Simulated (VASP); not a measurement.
A run of VASP 6.6.1 is set up as follows.

File POSCAR:

```
GaAs
1.0
    0.0223259327      2.8237427600      2.8014168273
    2.8237427600      0.0223259327      2.8014168273
    2.8460686927      2.8460686927      0.0000000000
Ga As
1 1
Direct
    0.0011694798      0.0011694798     -0.0011694798
    0.2488305202      0.2488305202      0.2511694798
```

The input INCAR.step1:

```
SYSTEM = GaAs
  PREC = Accurate
  ENCUT = 500
  EDIFF = 1E-8
  ISMEAR = 0
  SIGMA = 0.01
  LREAL = .FALSE.
  LASPH = .TRUE.
  NELM = 100
  ALGO = Normal
  LWAVE = .TRUE.
  LCHARG = .FALSE.
  GGA = PS
```

The input INCAR.step2:

```
SYSTEM = GaAs
  PREC = Accurate
  ENCUT = 500
  EDIFF = 1E-8
  ISMEAR = 0
  SIGMA = 0.01
  LREAL = .FALSE.
  LASPH = .TRUE.
  NELM = 1
  ALGO = Exact
  LWAVE = .TRUE.
  LCHARG = .FALSE.
  GGA = PS
  NBANDS = 110
  LOPTICS = .TRUE.
  ISTART = 1
```

The input INCAR.step3:

```
SYSTEM = GaAs
  PREC = Accurate
  ENCUT = 500
  EDIFF = 1E-8
  ISMEAR = 0
  SIGMA = 0.01
  LREAL = .FALSE.
  LASPH = .TRUE.
  ALGO = EVGW0
  LWAVE = .FALSE.
  LCHARG = .FALSE.
  GGA = PS
  NELMGW = 1
  NBANDS = 110
  ENCUTGW = 100.0
  NOMEGA = 48
  PRECFOCK = Fast
  ISTART = 1
  NBANDSGW = 17
```

KPOINTS

```
Automatic mesh
0
G
  4 4 4
  0 0 0
```

Potentials or basis: VASP PAW PBE potentials, release 64 (Ga_d_GW, As_GW).

Command:

```console
$ cat potpaw_PBE.64/Ga_d_GW/POTCAR potpaw_PBE.64/As_GW/POTCAR > POTCAR
$ cp INCAR.step1 INCAR
$ mpirun -np 1 vasp_std > vasp.out
$ cp INCAR.step2 INCAR
$ mpirun -np 1 vasp_std > vasp.out
$ cp INCAR.step3 INCAR
$ mpirun -np 1 vasp_std > vasp.out
```

(1) Estimate the quasiparticle gap.

(2) What does it give for the least direct quasiparticle gap?

(3) What does it give for the least direct gap of the starting levels on the mesh?

(4) Estimate the band gap of the starting levels on the mesh.

## Answers

(1) 1.41 eV.

(2) 1.41 eV.

(3) 0.46 eV.

(4) 0.46 eV.

Caveat: the k points lie up to 0.49 Å⁻¹ apart; screening cutoff and mesh are small and nothing is extrapolated, so the quasiparticle values aren't converged.

The VASP run behind this (2 atoms in its input) took 4.4 min of wall time on one MPI rank of AMD EPYC 9R45 (Zen 5). The host was shared, so the time is rough.

Follow-up:

There is a warning in the output of the VASP run above:

```
Automatic setting of frequency mesh for GW failed. Frequency mesh
properly not suitable for determining QP energies. Consider
increasing number of kpoints.
```

The frequency grid, with NOMEGA = 48 and OMEGAMAX left to VASP, is too coarse for a Kohn–Sham gap of 0.46 eV. The warning speaks of k-points, but it appears when OMEGAMAX/NOMEGA is more than about half the Kohn–Sham gap, and a denser frequency grid ends it on the same k mesh.

The run was repeated with these lines in the INCAR, all else as before:

```
NOMEGA = 144
OMEGAMAX = 30
```

The warning no longer appears. A third run, with NOMEGA = 240, tests whether that is enough.

|  | first run | second run | third run |
| --- | --- | --- | --- |
| quasiparticle gap (eV) | 1.41 | 1.40 | 1.38 |

Here the coarse grid did little harm: the three gaps lie within 0.03 eV. That could only be known by checking. The k mesh, the bands and the response cutoff are unchanged, so this says nothing about their convergence.

All runs used VASP 6.6.1, the later ones in a build with local bug fixes that don't change this comparison. The second took 189 s on one core of an Intel Xeon 6975P-C, on a shared host.
